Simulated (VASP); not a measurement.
# Fe5Co in VASP: further runs

Fe5Co is run at these levels: PBE; tasks: single point.

All numbers are computed with VASP 6.6.1; they aren't measurements. Logs are shortened: lines on timing, memory, paths and dates and some standing lists are left out, and cuts for length are marked.

**1. The cell of the first run**

The cell holds a disordered packing, 24 atoms: a = 6.589 Å, b = 6.467 Å, c = 6.520 Å, α = 91.41°, β = 87.97°, γ = 93.67°.

**2. Single point, PBE**

File INCAR:

```
PREC = Accurate ; ENCUT = 520
EDIFF = 1E-6 ; ISMEAR = -1
SIGMA = 0.162 ; LREAL = Auto
LASPH = T ; NELM = 80
ALGO = Normal ; ISIF = 2
LWAVE = F ; LCHARG = F
GGA = PE ; NBANDS = 116
ISYM = 0
```

File KPOINTS:

```
Automatic mesh
0
Gamma
  1 1 1
  0.25 0.25 0.25
```

File POSCAR:

```
Fe5Co
1.0
    6.5850490000     -0.2081250000      0.1148480000
   -0.2081250000      6.4634040000     -0.0780520000
    0.1148480000     -0.0780520000      6.5184220000
Fe Co
20 4
Direct
   -0.0091150012      0.1700768598      0.3070839351
    0.8481869467      0.8194044655      0.1875953387
    0.5301249656      0.2899133541      0.4838424890
    0.7073244130      1.0043990272      0.4926305107
    0.3938069656      0.4416509392      0.8029694605
    0.4980526600      0.7368430473      0.9979127957
    0.1961066141     -0.0169943311     -0.0299405123
    0.3494174227      0.2838914489      0.1571212179
    0.6935450110      0.1931162583      0.1693145753
    0.8499691908     -0.0193582715      0.8710581774
    0.5119649837      0.6362290003      0.3900778120
    0.4057714364      0.9851360641      0.3280914924
    0.2062963742      0.6660454056      0.1996374966
    0.1825732494      0.4840624591      0.5542865851
    0.5533187668      0.1105508071      0.8519712528
    0.0616880386      0.7440708966      0.8246551809
    0.1871699604      0.1521756939      0.6545538969
    0.7555005947      0.6683773207      0.6594332884
    0.8016504310      0.4694051938      0.3111119632
    0.0299072587      0.3338880307      0.9775762968
    0.3879577270      0.8044134542      0.6671505634
    0.8217807674      0.3149391488      0.6511919224
    0.0907737900      0.8626845970      0.4990106609
    0.8018357326      0.5225686025      0.9817933381
```

Potentials or basis: VASP PAW PBE potentials, release 64 (Fe, Co).

On the command line:

```sh
> cat potpaw_PBE.64/Fe/POTCAR potpaw_PBE.64/Co/POTCAR > POTCAR
> mpirun -np 1 vasp_std > vasp.out
```

OUTCAR:

```text
PREC = Accurate
   ENCUT = 520
   EDIFF = 1E-6
   ISMEAR = -1
   LREAL = Auto
   LASPH = T
   NELM = 80
   ISIF = 2
   GGA = PE
   ISYM = 0

 ion  position               nearest neighbor table
   1  0.991  0.170  0.307-   9 2.20  19 2.37   4 2.40  20 2.42  23 2.51   2 2.52   8 2.59  22 2.65
                            17 2.66  14 2.82   7 2.83  12 3.06
   2  0.848  0.819  0.188-  24 2.33  10 2.33  19 2.42   4 2.48   1 2.52  13 2.62  23 2.63   6 2.67
                             9 2.69  11 2.75  16 2.76   7 2.81
   3  0.530  0.290  0.484-  22 2.24   4 2.25  12 2.31  19 2.34  11 2.35   9 2.37   5 2.45   8 2.48
                            17 2.60  14 2.70  15 2.70  18 3.00
   4  0.707  0.004  0.493-   3 2.25  12 2.29  22 2.33   1 2.40   9 2.47   2 2.48  18 2.50  15 2.61
                            21 2.64  10 2.68  11 2.71  23 2.74
   5  0.394  0.442  0.803-  14 2.21   6 2.35  17 2.44   3 2.45  15 2.48  21 2.53   8 2.55  20 2.68
                            18 2.86  24 2.98  16 3.02  11 3.05  22 3.11
   6  0.498  0.737  0.998-  13 2.32   5 2.35  21 2.36  24 2.50  15 2.62   7 2.64  11 2.66   2 2.67
                            12 2.73  18 2.78  10 2.83
   7  0.196  0.983  0.970-  16 1.97  17 2.36  10 2.39   8 2.45  15 2.54  13 2.57  20 2.58  21 2.59
                             6 2.64  12 2.75   2 2.81   1 2.83
   8  0.349  0.284  0.157-  12 2.31   9 2.38   7 2.45   3 2.48  20 2.49   5 2.55   1 2.59  15 2.63
                            13 2.71  11 2.88  14 3.07
   9  0.694  0.193  0.169-  19 2.09   1 2.20  15 2.33   3 2.37   8 2.38  12 2.47   4 2.47  24 2.53
                            10 2.58  20 2.63   2 2.69
  10  0.850  0.981  0.871-  16 2.14  15 2.19   2 2.33   7 2.39  18 2.48   9 2.58  20 2.60  22 2.64
                             4 2.68  17 2.77   6 2.83  23 2.96  24 3.06
  11  0.512  0.636  0.390-  21 2.24  19 2.29   3 2.35  18 2.42  13 2.42  12 2.45  14 2.54   6 2.66
                             4 2.71   2 2.75   8 2.88   5 3.05
  12  0.406  0.985  0.328-   4 2.29   8 2.31   3 2.31  23 2.42  11 2.45   9 2.47  13 2.52  21 2.52
                             6 2.73   7 2.75  17 2.76   1 3.06
  13  0.206  0.666  0.200-   6 2.32  11 2.42  23 2.43  12 2.52   7 2.57  14 2.62   2 2.62   8 2.71
                            16 2.73  20 2.78  19 2.95
  14  0.183  0.484  0.554-   5 2.21  17 2.26  21 2.51  11 2.54  16 2.55  23 2.60  13 2.62  22 2.62
                             3 2.70   1 2.82  19 3.01  20 3.06   8 3.07
  15  0.553  0.111  0.852-  10 2.19   9 2.33   5 2.48  22 2.49  21 2.50   7 2.54   4 2.61   6 2.62
                             8 2.63   3 2.70  17 2.81
  16  0.062  0.744  0.825-   7 1.97  10 2.14  23 2.27  18 2.34  21 2.36  24 2.38  14 2.55  13 2.73
                             2 2.76  20 2.85  17 2.95   5 3.02
  17  0.187  0.152  0.655-  23 2.18  14 2.26   7 2.36   5 2.44   3 2.60  20 2.60   1 2.66  21 2.69
                            22 2.69  12 2.76  10 2.77  15 2.81  16 2.95
  18  0.756  0.668  0.659-  16 2.34  22 2.35  24 2.36  11 2.42  10 2.48   4 2.50  19 2.60  21 2.63
                            23 2.66   6 2.78   5 2.86   3 3.00
  19  0.802  0.469  0.311-   9 2.09  24 2.18  11 2.29   3 2.34   1 2.37   2 2.42  22 2.47  18 2.60
                            20 2.76  13 2.95  14 3.01
  20  0.030  0.334  0.978-  24 1.99   1 2.42   8 2.49  22 2.57   7 2.58  10 2.60  17 2.60   9 2.63
                             5 2.68  19 2.76  13 2.78  16 2.85  14 3.06
  21  0.388  0.804  0.667-  11 2.24  23 2.33   6 2.36  16 2.36  15 2.50  14 2.51  12 2.52   5 2.53
                             7 2.59  18 2.63   4 2.64  17 2.69
  22  0.822  0.315  0.651-   3 2.24   4 2.33  18 2.35  19 2.47  15 2.49  24 2.52  20 2.57  14 2.62
                            10 2.64   1 2.65  17 2.69   5 3.11
  23  0.091  0.863  0.499-  17 2.18  16 2.27  21 2.33  12 2.42  13 2.43   1 2.51  14 2.60   2 2.63
                            18 2.66   4 2.74  10 2.96
  24  0.802  0.523  0.982-  20 1.99  19 2.18   2 2.33  18 2.36  16 2.38   6 2.50  22 2.52   9 2.53
                             5 2.98  10 3.06

[... 41 lines left out ...]
   TEBEG  =    0.0;   TEEND  =   0.0 temperature during run
   PSTRESS=    0.0 pullay stress
   NELECT =     196.0000    total number of electrons
   NUPDOWN=      -1.0000    fix difference up-down
   EMIN   =  10.00;   EMAX   =-10.00  energy-range for DOS
   EFERMI =   0.00;   METHOD = LEGACY
   ISMEAR =    -1;   SIGMA  =   0.16  broadening in eV -4-tet -1-fermi 0-gaus
   EFERMI_NEDOS =   21; number of points for ismear=-14 and -15
   IALGO  =     38    algorithm
   IMIX   =      4    mixing-type and parameters
     AMIX     =   0.40;   BMIX     =  1.00
     AMIX_MAG =   1.60;   BMIX_MAG =  1.00
  volume/ion in A,a.u.               =      11.54        77.90
  Fermi-wavevector in a.u.,A,eV,Ry     =   1.458759  2.756655 28.952896  2.127978
  Thomas-Fermi vector in A             =   2.575406
   LORBIT       =      0    0 simple, 1 ext, 2 COOP (PROOUT), +10 PAW based schemes
   GGA     = PE    functional components
   LHFCALC =     F    Hartree Fock is set to
   AEXX    =    0.0000 exact exchange contribution
   IVDW    =     0    specifies the selected vdW correction
   LEPSILON=     F    determine dielectric tensor
   LRPA    =     F    only Hartree local field effects (RPA)
 non-spin polarized calculation
  energy-cutoff  :      520.00
  volume of cell :      277.03
 maximum number of plane-waves:      7454
 NGX is ok and might be reduce to    50
   NGX = 25   NGY = 25   NGZ = 25

 number of electron     195.9999988 magnetization

 Free energy of the ion-electron system (eV)
  ---------------------------------------------------
  ext. energy  EPLUGINS =         0.00000000
  ---------------------------------------------------
  free energy    TOTEN  =      -181.56819037 eV

  energy without entropy =     -177.23240738  energy(sigma->0) =     -179.40029888

 E-fermi :   6.3246     XC(G=0): -13.0018

 val. band max:        6.3181301488   @ k =   0.2500   0.2500   0.2500
 cond. band min:       6.3350319361   @ k =   0.2500   0.2500   0.2500
 fundamental gap:      0.0169017873
 Fermi energy:         6.3246452772

 k-point     1 :       0.2500    0.2500    0.2500
  band No.  band energies     occupation
      1      -1.2834      2.00000
      2       0.1681      2.00000
      3       0.3735      2.00000
      4       0.4837      2.00000
      5       1.3955      2.00000
      6       1.5426      2.00000
[... 102 lines left out ...]
    109       6.6941      0.18547
    110       6.7344      0.14762
 [bands above 110 left out]

------------------------ aborting loop because EDIFF is reached ----------------------------------------

  FORCE on cell =-STRESS in cart. coord.  units (eV):
  Direction    XX          YY          ZZ          XY          YZ          ZX
  --------------------------------------------------------------------------------------
  -------------------------------------------------------------------------------------
  Total      -16.8574404     -9.5141820    -17.8366458     -3.2090575      2.8808730      9.9872996
  in kB      -97.4927433    -55.0239939   -103.1558464    -18.5591534     16.6611424     57.7602061
  external PRESSURE =     -85.2241945 kB  Pullay stress =       0.0000000 kB

 VOLUME and BASIS-vectors are now :
 -----------------------------------------------------------------------------
  energy-cutoff  :      520.00
  volume of cell :      277.03
      direct lattice vectors                 reciprocal lattice vectors
     6.585049000 -0.208125000  0.114848000     0.152058621  0.004864718 -0.002620869
    -0.208125000  6.463404000 -0.078052000     0.004864718  0.154895245  0.001769014
     0.114848000 -0.078052000  6.518422000    -0.002620869  0.001769014  0.153478722

 POSITION                                       TOTAL-FORCE (eV/Angst)
 -----------------------------------------------------------------------------------
      6.52490      0.86908      2.10223         2.284718     -0.435929      0.616617
      5.43636      5.10497      1.25628         0.189197      0.779934      0.449622
      3.48613      1.72573      3.19214        -2.271634      0.586611      1.008960
      4.71343     -0.15723      3.29207         0.909847     -1.383031      0.213259
      2.59354      2.70993      5.24485         0.753002      0.385890      0.837032
      3.24095      4.58097      6.50450         0.269622      0.835050      0.967330
[... 16 lines left out ...]
      0.47551      5.51804      3.19585        -1.928345     -1.334396     -1.355190
      5.28413      3.13406      6.45105        -2.621554      1.108817     -1.416210
 -----------------------------------------------------------------------------------
    total drift:                               -0.000656      0.002947     -0.005444

  FREE ENERGIE OF THE ION-ELECTRON SYSTEM (eV)
  ---------------------------------------------------
  free  energy   TOTEN  =      -181.5681903746 eV

  energy  without entropy=     -177.2324073826  energy(sigma->0) =     -179.40029888
```

Wall time 6.4 min (1 thread of Intel Xeon Platinum 8259CL at 2.50GHz (Skylake/Cascade Lake), shared host); peak memory 0.37 GiB.

What came out:

```
Free energy   : -181.5682 eV
Pressure      : -8.5 GPa
Largest force : 4.574 eV/Å
```

Forces on the atoms (eV/Å):
```
Fe   2.285 -0.436  0.617
Fe   0.189  0.780  0.450
Fe  -2.272  0.587  1.009
Fe   0.910 -1.383  0.213
Fe   0.753  0.386  0.837
Fe   0.270  0.835  0.967
Fe   1.519  2.031  2.586
Fe  -0.283  1.695 -0.229
Fe  -0.912 -2.064 -1.673
Fe  -0.315  1.354 -0.305
Fe   0.046  0.385 -1.563
Fe  -0.997 -0.700 -0.650
Fe  -0.548 -0.680 -0.219
Fe  -0.462  0.375 -1.243
Fe  -1.639  0.611 -0.729
Fe   0.069 -4.564 -0.297
Fe  -0.118  0.407  0.269
Fe  -0.830  0.514 -0.113
Fe   1.672  1.810  2.271
Fe   2.597 -1.990 -0.318
Co   0.724  0.456  0.338
Co   1.893 -0.183  0.552
Co  -1.928 -1.334 -1.355
Co  -2.622  1.109 -1.416
```

Stress tensor (GPa, compression positive):
```
 -9.75  -1.86   5.78
 -1.86  -5.50   1.67
  5.78   1.67 -10.32
```

Levels at points of the mesh, in eV from the Fermi level:
```csv
k point,band 96,band 97,band 98,band 99,band 100,band 101
"(0.25, 0.25, 0.25)",-0.08,-0.05,-0.01,0.01,0.09,0.13
```

Caveat: the k points lie up to 0.97 Å⁻¹ apart, too coarse for converged energies, forces and pressures; the highest band isn't always empty, so the run may have too few bands; atoms lie so close that the PAW spheres overlap strongly, which falsifies energies and pressures; the atoms stand as in a frame of molecular dynamics; the run has no spin polarisation.

**3. Single point, PBE**

File INCAR:

```
PREC     = Accurate       # precision mode
ENCUT    = 520            # plane-wave cutoff, eV
EDIFF    = 1E-6           # SCF threshold, eV
ISMEAR   = -1             # smearing method
SIGMA    = 0.162          # smearing width, eV
LREAL    = Auto         
LASPH    = T              # aspherical terms in the spheres
NELM     = 100            # most SCF steps
ALGO     = Normal         # electronic algorithm
ISIF     = 2              # what is computed and relaxed
LWAVE    = F              # write WAVECAR
LCHARG   = T              # write CHGCAR
GGA      = PE             # functional
LELF     = T              # ELF
LVHAR    = T            
NBANDS   = 116            # bands
ISYM     = 0
```

KPOINTS is that of step 2.

File POSCAR:

```
Fe5Co
1.0
    6.5850490000     -0.2081250000      0.1148480000
   -0.2081250000      6.4634040000     -0.0780520000
    0.1148480000     -0.0780520000      6.5184220000
Fe Co
20 4
Direct
    0.0335037413      0.1677261756      0.3165334380
    0.8832990560      0.8421313122      0.1517485218
    0.5024938416      0.2996299479      0.5086977038
    0.7356717131      0.9903876359      0.4867489878
    0.3319965479      0.4780026209      0.8280924311
    0.5021350439      0.6878898002      1.0533853085
    0.2556115916      0.0130293421      0.0326159439
    0.3383190424      0.3592779550      0.1964705718
    0.6714022964      0.1878445918      0.1256455067
    0.8316771841     -0.0031086531      0.8722224339
    0.5346801637      0.6450834339      0.3710287712
    0.4007438964      0.9366005067      0.3274309193
    0.1655224163      0.6350988137      0.1726779601
    0.2245925910      0.4655019833      0.4716092869
    0.4945050232      0.1646551921      0.8213904767
    0.0581119305      0.6449599718      0.8374841912
    0.1891760715      0.1247570350      0.6441327430
    0.7266303056      0.6958329167      0.6629724362
    0.8586182409      0.5240220002      0.3341102152
    0.0513896568      0.2699583184      0.9554425576
    0.3718187133      0.8119589691      0.7076702591
    0.8933417010      0.3020189388      0.6451554800
    0.0490631048      0.8395893285      0.4388198289
    0.7317959677      0.4877106908      0.9456541003
```

Potentials or basis: VASP PAW PBE potentials, release 64 (Fe, Co).

On the command line:

```sh
> cat potpaw_PBE.64/Fe/POTCAR potpaw_PBE.64/Co/POTCAR > POTCAR
> mpirun -np 1 vasp_std > vasp.out
```

It took 5.6 min on 1 thread of Intel Xeon Platinum 8259CL at 2.50GHz (Skylake/Cascade Lake), shared host; peak memory 0.37 GiB.

It converged, with:

* Free energy: -181.9583 eV
* Pressure: -8.4 GPa
* Largest force: 4.563 eV/Å

Forces in eV/Å, atoms in the order of the input:
```
Fe  -0.468  0.358 -0.506
Fe  -0.997 -0.139 -0.411
Fe   1.857 -0.616 -0.273
Fe  -1.084  0.893 -0.036
Fe   1.252 -0.959 -0.632
Fe   0.633  1.839 -1.545
Fe  -0.438 -1.260 -0.367
Fe   2.225 -2.542 -3.067
Fe   0.176 -0.665  1.364
Fe  -0.234 -0.077 -1.393
Fe   0.251 -0.607  1.254
Fe  -0.598  2.020  0.866
Fe  -0.242  1.705 -0.907
Fe  -2.738  1.498  2.987
Fe   1.526 -0.783  0.252
Fe  -1.374  0.660 -0.466
Fe  -0.001 -0.056  0.256
Fe   0.476 -1.019 -0.444
Fe  -0.307 -1.407  0.048
Fe  -0.498  1.389  1.139
Co   0.419  0.487 -1.101
Co  -1.095  1.101 -0.337
Co   0.730 -1.192  2.551
Co   0.527 -0.629  0.768
```

Stress tensor (GPa, compression positive):
```
-9.95 -4.43  2.30
-4.43 -9.52 -3.27
 2.30 -3.27 -5.82
```

Levels at points of the mesh, in eV from the Fermi level:
```
           k point  band 94  band 95  band 96  band 97  band 98  band 99  band 100  band 101
(0.25, 0.25, 0.25)    -0.17    -0.12    -0.07    -0.03     0.03     0.04      0.06      0.11
```

Caveat: the k points lie up to 0.97 Å⁻¹ apart, too coarse for converged energies, forces and pressures; the highest band isn't always empty, so the run may have too few bands; the atoms stand as in a frame of molecular dynamics; the run has no spin polarisation. Spin polarisation is off, so any magnetic state and its effect on volume and gap are missing.

**4. Single point, PBE**

File INCAR:

```
SYSTEM = Fe5Co
  ALGO = Normal
  EDIFF = 1E-7
  ENCUT = 520
  GGA = PE
  ISIF = 2
  ISMEAR = -1
  ISYM = 0
  LASPH = .True.
  LCHARG = .False.
  LREAL = Auto
  LWAVE = .False.
  NBANDS = 116
  NELM = 80
  PREC = Accurate
  SIGMA = 0.162
```

KPOINTS is that of step 3.

File POSCAR:

```
Fe5Co
1.0
    6.5850490000     -0.2081250000      0.1148480000
   -0.2081250000      6.4634040000     -0.0780520000
    0.1148480000     -0.0780520000      6.5184220000
Fe Co
20 4
Direct
    0.0917651964      0.1716646725      0.2976925584
    0.8758987940      0.8328312540      0.1168633943
    0.5224235860      0.3109270691      0.4883392293
    0.7022830931      0.9810283106      0.4677220059
    0.3506269281      0.4858735204      0.8118898406
    0.5120700523      0.7839069444      1.0382527065
    0.2799477595      0.0004940983      0.0567369104
    0.4069281434      0.3319090327      0.1383724896
    0.6656997896      0.1406717877      0.1480529222
    0.8353955440      0.0256697055      0.8002482908
    0.5366802504      0.6501253597      0.3649396942
    0.3601713202      0.9668502031      0.3996926919
    0.1667362331      0.6599006313      0.1150438313
    0.1841168914      0.5059524421      0.4753204293
    0.5327545779      0.1522827762      0.7908004694
   -0.0193850488      0.6146443749      0.8149236973
    0.2106063338      0.1201142829      0.6528172683
    0.6905618218      0.6505558113      0.6613392840
    0.8553506805      0.5025471689      0.3272628708
    0.0459990718      0.3015634574      0.9921962293
    0.3717326269      0.8381753961      0.7077762865
    0.8994736029      0.3354997275      0.6190019119
    0.0411098223      0.8063244276      0.4736528033
    0.7138374961      0.4415020026      0.9611461648
```

On the command line:

```sh
> cat potpaw_PBE.64/Fe/POTCAR potpaw_PBE.64/Co/POTCAR > POTCAR
> mpirun -np 1 vasp_std > vasp.out
```

Wall time 7.3 min (1 thread of Intel Xeon Platinum 8259CL at 2.50GHz (Skylake/Cascade Lake), shared host); peak memory 0.37 GiB.

The run converged. Its results:

```yaml
Free_energy: -183.1275 eV
Pressure: -11.6 GPa
Largest_force: 3.328 eV/Å
```

Forces in eV/Å, atoms in the order of the input:
```
Fe  -1.513 -0.070  1.143
Fe  -0.191  0.204  0.708
Fe   0.295  0.388 -0.143
Fe   0.361  0.169  0.314
Fe   0.067 -0.310  0.034
Fe   1.777 -0.998 -0.602
Fe  -1.285  0.800 -2.019
Fe  -1.619  1.062  0.121
Fe   1.178 -0.806  0.557
Fe   0.812 -1.427  0.915
Fe  -0.771  0.125 -0.886
Fe   1.191  0.688 -2.835
Fe   0.375 -0.997  1.012
Fe   1.491 -0.913 -0.257
Fe   0.109  0.264  1.164
Fe   2.735  1.767  0.059
Fe  -2.072  2.260  1.294
Fe  -0.326  0.218  0.093
Fe  -0.079 -0.568 -1.564
Fe  -0.054  0.021 -0.358
Co  -0.108 -2.363  0.192
Co  -1.049 -1.387  0.593
Co  -1.038  1.054  0.203
Co  -0.286  0.818  0.265
```

Stress tensor (GPa, compression positive):
```
-12.63  -2.95   4.49
 -2.95  -9.53  -4.19
  4.49  -4.19 -12.50
```

Levels at points of the mesh, in eV from the Fermi level:
```
           k point  band 95  band 96  band 97  band 98  band 99  band 100
(0.25, 0.25, 0.25)    -0.13    -0.12    -0.01     0.01     0.03      0.07
```

Caveat: the k points lie up to 0.97 Å⁻¹ apart, too coarse for converged energies, forces and pressures; the highest band isn't always empty, so the run may have too few bands; the atoms stand as in a frame of molecular dynamics; the run has no spin polarisation. Spin polarisation is off, so any magnetic state and its effect on volume and gap are missing.

**5. The runs side by side**

```tsv
cell	pressure (GPa)	largest force (eV/Å)
as given, atomic positions A	-8.5	4.57
as given, atomic positions B	-8.4	4.56
as given, atomic positions C	-11.6	3.33
```

Alike in all rows: task single point; level PBE; potentials or basis VASP PAW PBE potentials, release 64 (Fe, Co); no spin polarisation; k mesh 1 × 1 × 1, shifted; cutoff (eV) 520; smearing fermi-dirac 0.162 eV.

Caveats: all runs use coarse meshes; the highest band isn't always empty, so the run may have too few bands; the atoms stand as in a frame of molecular dynamics; the run has no spin polarisation; atoms lie so close that the PAW spheres overlap strongly, which falsifies energies and pressures (at least some runs).

Absolute energies hang on the potentials; compare differences alone.

A closer look at the VASP input:

The output of the VASP runs behind these results holds a warning:

```
Your highest band is occupied at some k-points! Unless you are
performing a calculation for an insulator or semiconductor, without
unoccupied bands, you have included TOO FEW BANDS!! Please increase
the parameter NBANDS in file INCAR to ensure that the highest band
is unoccupied at all k-points. It is always recommended to include
a few unoccupied bands to accelerate the convergence of
molecular-dynamics runs (even for insulators or semiconductors),
since the presence of unoccupied bands improves wavefunction
prediction and helps to suppress 'band-crossings'.
```

With so few bands the highest one wasn't always empty. A run without an empty band can't tell whether further states should be occupied, and if they should, its results are off.

Each run in the table below was done again with the change shown and all else as before. The warning no longer appears.

| run | change | quantity | first run | second run |
| --- | --- | --- | --- | --- |
| Fe5Co, PBE, 1×1×1 mesh, EDIFF 1e-06 | NBANDS 116 → 163 | energy per atom, σ → 0 (eV) | -7.4750 | -7.4729 |
| Fe5Co, PBE, 1×1×1 mesh, EDIFF 1e-07 | NBANDS 116 → 163 | energy per atom, σ → 0 (eV) | -7.5401 | -7.5380 |
| Fe5Co, PBE, 1×1×1 mesh, EDIFF 1e-06, LELF .TRUE., LVHAR .TRUE. | NBANDS 116 → 163 | energy per atom, σ → 0 (eV) | -7.4914 | -7.4896 |

As far as this setting goes, the second runs' values are the better ones. The other settings and the input cells are as before, and weren't tested. What the text above works out from the first values needs another look.

All runs used VASP 6.6.1, the later ones in a build with local bug fixes. The second runs took 210 s to 280 s each on one core of an Intel Xeon, on a shared host.
